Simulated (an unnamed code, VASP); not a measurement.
## Two plane-wave programs on As

Contents of POSCAR:

```
As
1.0
    2.9569250576      0.0000000000      0.0000000000
   -1.4784625288      2.5607722170      0.0000000000
    0.0000000000      0.0000000000     10.0436321436
As
4
Direct
    0.0000000000      0.0000000000      0.0000000000
    0.0000000000      0.0000000000      0.5000000000
    0.3333333333      0.6666666667      0.7500000000
    0.6666666667      0.3333333333      0.2500000000
```

The input INCAR.step1:

```
SYSTEM = As
PREC     = Accurate       ! precision mode
ENCUT    = 600            ! plane-wave cutoff, eV
ISMEAR   = 0              ! smearing method
SIGMA    = 0.1            ! smearing width, eV
LREAL    = .False.        ! projectors in reciprocal space
LASPH    = .True.         ! aspherical terms in the spheres
NELM     = 100            ! most SCF steps
GGA      = PE             ! functional
ALGO     = Normal         ! electronic algorithm
EDIFF    = 1E-4           ! SCF threshold, eV
LWAVE    = .True.         ! write WAVECAR
LCHARG   = .False.        ! write CHGCAR
```

The input INCAR.step2:

```
SYSTEM = As
PREC     = Accurate       ! precision mode
ENCUT    = 600            ! plane-wave cutoff, eV
EDIFF    = 1E-6           ! SCF threshold, eV
ISMEAR   = 0              ! smearing method
SIGMA    = 0.1            ! smearing width, eV
LREAL    = .False.        ! projectors in reciprocal space
LASPH    = .True.         ! aspherical terms in the spheres
NELM     = 100            ! most SCF steps
ALGO     = Normal         ! electronic algorithm
ISIF     = 3              ! what is computed and relaxed
LWAVE    = .False.        ! write WAVECAR
LCHARG   = .False.        ! write CHGCAR
METAGGA  = R2SCAN         ! meta-GGA
LMIXTAU  = .True.       
IBRION   = 2              ! ionic algorithm
NSW      = 100            ! ionic steps
EDIFFG   = -0.01          ! ionic threshold
ISTART   = 1
```

Contents of KPOINTS:

```
Automatic mesh
0
Gamma
  18 18 6
  0 0 0
```

Input for the unnamed code:

```yaml
crystal:
  lattice:
    - [2.9569250576, 0.0, 0.0]
    - [-1.4784625288, 2.560772217, 0.0]
    - [0.0, 0.0, 10.0436321436]
  atoms:
    - { symbol: As, position: [0.0, 0.0, 0.0] }
    - { symbol: As, position: [0.0, 0.0, 0.5] }
    - { symbol: As, position: [0.3333333333, 0.6666666667, 0.75] }
    - { symbol: As, position: [0.6666666667, 0.3333333333, 0.25] }
basis:
  ecutwfc: 500
kpoints:
  mp_grid: { grid: [18, 18, 6] }
hamiltonian:
  xc: r2scan
scf:
  occupations: { method: gaussian, width: 0.1 }
output:
  forces: true
  stress: true
  eigenvalues: true
relax:
  adjacent_minimum: "off"
  f_tol: 0.01
  max_steps: 80
  cell: { stress_tol: 0.05 }
```

Alike in both runs: task relaxation of cell and atoms; functional r2SCAN; k mesh 18 × 18 × 6; occupations gaussian, width 0.1 eV; no spin polarisation.

```csv
,VASP,unnamed code
version,VASP 6.6.1,unnamed code
potentials or method,"VASP PAW PBE potentials, release 64 (As), cutoff 600 eV","scalar-relativistic, plane waves, PAW"
valence electrons in the cell,20,60
```

The unnamed code gave:

* gap on the k mesh at the Fermi level, each at its own relaxed structure (eV): none
* relaxed volume (Å³/atom): 19.21
* relaxed length of the cell vector where the two differ most in proportion (Å): 10.482

**Question.** Which values does VASP return?

**Answer.** gap on the k mesh at the Fermi level, each at its own relaxed structure (eV): none; relaxed volume (Å³/atom): 19.19; relaxed length of the cell vector where the two differ most in proportion (Å): 10.471.

VASP's potentials were made for PBE, not for r2SCAN. A gap of «none» marks a metal or a gap that the smearing closes. VASP's potentials hold 20 valence electrons a cell and the unnamed code's 60, so a difference there can come from the potentials and not from the codes.

Noted on VASP's run: too few bands were computed for a metal, which may touch its energy and stress.

Refining the calculation:

There is a warning in the output of the VASP run above:

```
Your highest band is occupied at some k-points! Unless you are
performing a calculation for an insulator or semiconductor, without
unoccupied bands, you have included TOO FEW BANDS!! Please increase
the parameter NBANDS in file INCAR to ensure that the highest band
is unoccupied at all k-points. It is always recommended to include
a few unoccupied bands to accelerate the convergence of
molecular-dynamics runs (even for insulators or semiconductors),
since the presence of unoccupied bands improves wavefunction
prediction and helps to suppress 'band-crossings'.
```

With 14 bands the highest one wasn't always empty. A run without an empty band can't tell whether further states should be occupied, and if they should, its results are off.

So the calculation was run again with this line in the INCAR, all else as before:

```
NBANDS = 20
```

The warning no longer appears.

|  | first run | second run |
| --- | --- | --- |
| relaxed volume per atom (Å³) | 19.19 | 19.18 |
| relaxed length of the third cell vector (Å) | 10.471 | 10.474 |

Here the values hardly move, which could only be known by checking.

Both runs used VASP 6.6.1, the later one in a build with local bug fixes.
